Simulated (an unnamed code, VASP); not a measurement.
**Si3Ge in VASP and in the unnamed code**

```
CELL_PARAMETERS angstrom
2.72238 0.00000 0.00000
-1.36119 2.35765 0.00000
0.00000 0.00000 10.10720
ATOMIC_POSITIONS crystal
Si 0.33333 0.66667 0.75000
Si 0.33333 0.66667 0.25000
Si 0.66667 0.33333 0.00000
Ge 0.66667 0.33333 0.50000
```

Alike in both runs: task relaxation of cell and atoms; functional PBE; k mesh 6 × 6 × 2; occupations gaussian, width 0.1 eV; no spin polarisation.

|  | VASP | unnamed code |
| --- | --- | --- |
| version | VASP 6.6.1 | unnamed code |
| potentials or method | VASP PAW PBE potentials, release 64 (Si, Ge_d), cutoff 500 eV | scalar-relativistic, plane waves, PAW |
| valence electrons in the cell | 26 | 26 |

```tsv
	VASP	unnamed code	unnamed code less VASP
gap on the k mesh at the Fermi level, each at its own relaxed structure (eV)	none	none	-
relaxed volume (Å³/atom)	16.63	16.60	-0.021
relaxed length of the cell vector where the two differ most in proportion (Å)	10.925	10.915	-0.0102
```

A gap of «none» marks a metal or a gap that the smearing closes.

The k mesh is coarse, so the values compare programs but aren't converged. Noted on VASP's run: too few bands were computed for a metal, which may touch its energy and stress.

How long it took:

- unnamed code: 21 s of wall time on 1 thread of an Intel Xeon at 2.7 GHz, started by `dft run input.yaml --threads 1 --pin off --max-ram 2560MiB --backend cpu --events-out ev --progress --plain --runs-dir out`.

Each run was timed once on a host shared with other jobs, which can slow it. The unnamed code's time covers its whole relaxation, of 9 steps. The unnamed code was a development build. These times show the scale of the cost.

A closer look at the VASP input:

The output of the VASP run above holds a warning:

```
Your highest band is occupied at some k-points! Unless you are
performing a calculation for an insulator or semiconductor, without
unoccupied bands, you have included TOO FEW BANDS!! Please increase
the parameter NBANDS in file INCAR to ensure that the highest band
is unoccupied at all k-points. It is always recommended to include
a few unoccupied bands to accelerate the convergence of
molecular-dynamics runs (even for insulators or semiconductors),
since the presence of unoccupied bands improves wavefunction
prediction and helps to suppress 'band-crossings'.
```

With 17 bands the highest one wasn't always empty. A run without an empty band can't tell whether further states should be occupied, and if they should, its results are off.

So the calculation was run again with this line in the INCAR, all else as before:

```
NBANDS = 24
```

The warning no longer appears.

|  | first run | second run |
| --- | --- | --- |
| relaxed volume per atom (Å³) | 16.63 | 16.64 |
| relaxed length of the third cell vector (Å) | 10.925 | 10.908 |

Here the values hardly move, which could only be known by checking.

Both runs used VASP 6.6.1, the later one in a build with local bug fixes.
